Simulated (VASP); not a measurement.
**HfZrSe3: relaxation of cell and atoms with PBE**

Crystal: HfZrSe3.

```xyz
5
Lattice="3.3393 1.9280 3.2155 -3.3393 1.9280 3.2155 0.0000 -3.8559 3.2155" Properties=species:S:1:pos:R:3 pbc="T T T"
Zr    0.0000    0.0000    0.0000
Hf    0.0000    0.0000    4.8233
Se    0.0000    1.9280    3.2155
Se   -1.6697   -0.9640    3.2155
Se    1.6697   -0.9640    3.2155
```

The cell was built by a generator and needn't be a form met in nature.

```yaml
Program: VASP 6.6.1
Task: relaxation of cell and atoms
Functional: PBE
Potentials_or_basis: VASP PAW PBE potentials, release 64 (Zr_sv, Hf_pv, Se)
Cutoff: 520 eV
k_mesh: 3 × 3 × 3
Occupations: gaussian, width 0.15 eV
Spin: no spin polarisation
Further_INCAR_settings: PREC = Normal; ALGO = Fast; EDIFF = 0.0001; IBRION = 2; EDIFFG = -0.08; NSW = 24; ISIF = 3
```

The relaxed volume is 26.08 Å³/atom, the relaxed cell is a = 5.071 Å, b = 5.071 Å, c = 5.071 Å, α = 89.84°, β = 89.84°, γ = 89.84° and the space group after relaxing (to 0.05 Å) is Pm-3m (No. 221). The energy gained by relaxing is 33.5 meV/atom and the ionic steps are 7. The pressure after relaxing is 0.3 GPa.

Stress tensor (GPa, compression positive):
```
0.38 0.00 0.00
0.00 0.38 0.00
0.00 0.00 0.25
```

Step by step:
```tsv
step	energy change (eV)	largest force (eV/Å)	pressure (GPa)	volume (Å³)
1	0.0000	0.0000	3.77	124.21
2	-0.0534	0.0000	-2.45	134.99
3	-0.0819	0.0000	-0.30	130.86
4	-0.1044	0.0000	-0.30	130.91
5	-0.1497	0.0000	-0.06	130.86
6	-0.1616	0.0000	0.61	129.87
7	-0.1675	0.0000	0.34	130.39
```

Final structure:
```yaml
crystal:
  lattice:
    - [3.58075, 2.06735, 2.93561]
    - [-3.58075, 2.06735, 2.93561]
    - [0.00000, -4.13469, 2.93561]
  atoms:
    - { symbol: Zr, position: [0.00000, 0.00000, 0.00000] }
    - { symbol: Hf, position: [0.50000, 0.50000, 0.50000] }
    - { symbol: Se, position: [0.50000, 0.50000, 0.00000] }
    - { symbol: Se, position: [0.00000, 0.50000, 0.50000] }
    - { symbol: Se, position: [0.50000, 0.00000, 0.50000] }
```

Levels at points of the mesh, in eV from the Fermi level:
| k point | band 16 | band 17 | band 18 | band 19 | band 20 | band 21 | band 22 | band 23 | band 24 |
| --- | --- | --- | --- | --- | --- | --- | --- | --- | --- |
| (0.00, 0.00, 0.00) | -1.99 | -1.17 | -1.15 | -1.15 | -0.75 | -0.75 | -0.74 | -0.44 | -0.39 |

Run time: 54 s on 2 MPI ranks on Intel(R) Xeon(R) Platinum 8488C (Sapphire Rapids), on a shared host, peak memory 0.16 GiB a rank.

Caveat: the k mesh is coarse (spacing up to 0.42 Å⁻¹), so the values aren't converged; the bands computed are all filled at some k points, so no gap is given; the relaxation stopped at a loose force limit of 0.08 eV/Å, so its end isn't a converged minimum. The run has no spin-orbit coupling, so splittings on Hf are missing.

Refining the calculation:

The output of the VASP run above holds a warning:

```
Your highest band is occupied at some k-points! Unless you are
performing a calculation for an insulator or semiconductor, without
unoccupied bands, you have included TOO FEW BANDS!! Please increase
the parameter NBANDS in file INCAR to ensure that the highest band
is unoccupied at all k-points. It is always recommended to include
a few unoccupied bands to accelerate the convergence of
molecular-dynamics runs (even for insulators or semiconductors),
since the presence of unoccupied bands improves wavefunction
prediction and helps to suppress 'band-crossings'.
```

With 24 bands the highest one wasn't always empty. A run without an empty band can't tell whether further states should be occupied, and if they should, its results are off.

So the calculation was run again with this line in the INCAR, and nothing else changed:

```
NBANDS = 34
```

The warning no longer appears.

|  | first run | second run |
| --- | --- | --- |
| energy per atom, σ → 0 (eV) | -6.0742 | -6.0808 |
| relaxed volume per atom (Å³) | 26.08 | 26.07 |
| relaxed length of the first cell vector (Å) | 5.071 | 5.071 |

With the change the energy per atom falls by 0.0066 eV. As far as this setting goes, the second run's values are the better ones. The other settings and the input cell are as before, and weren't tested.

Both runs used VASP 6.6.1, the later one in a build with local bug fixes that don't change this comparison. The second took 60 s on one core of an Intel Xeon 6975P-C, on a shared host.

The calculation was launched with:

```sh
cat potpaw_PBE.64/Zr_sv/POTCAR potpaw_PBE.64/Hf_pv/POTCAR potpaw_PBE.64/Se/POTCAR > POTCAR
mpirun -np 2 vasp_std > vasp.out
```
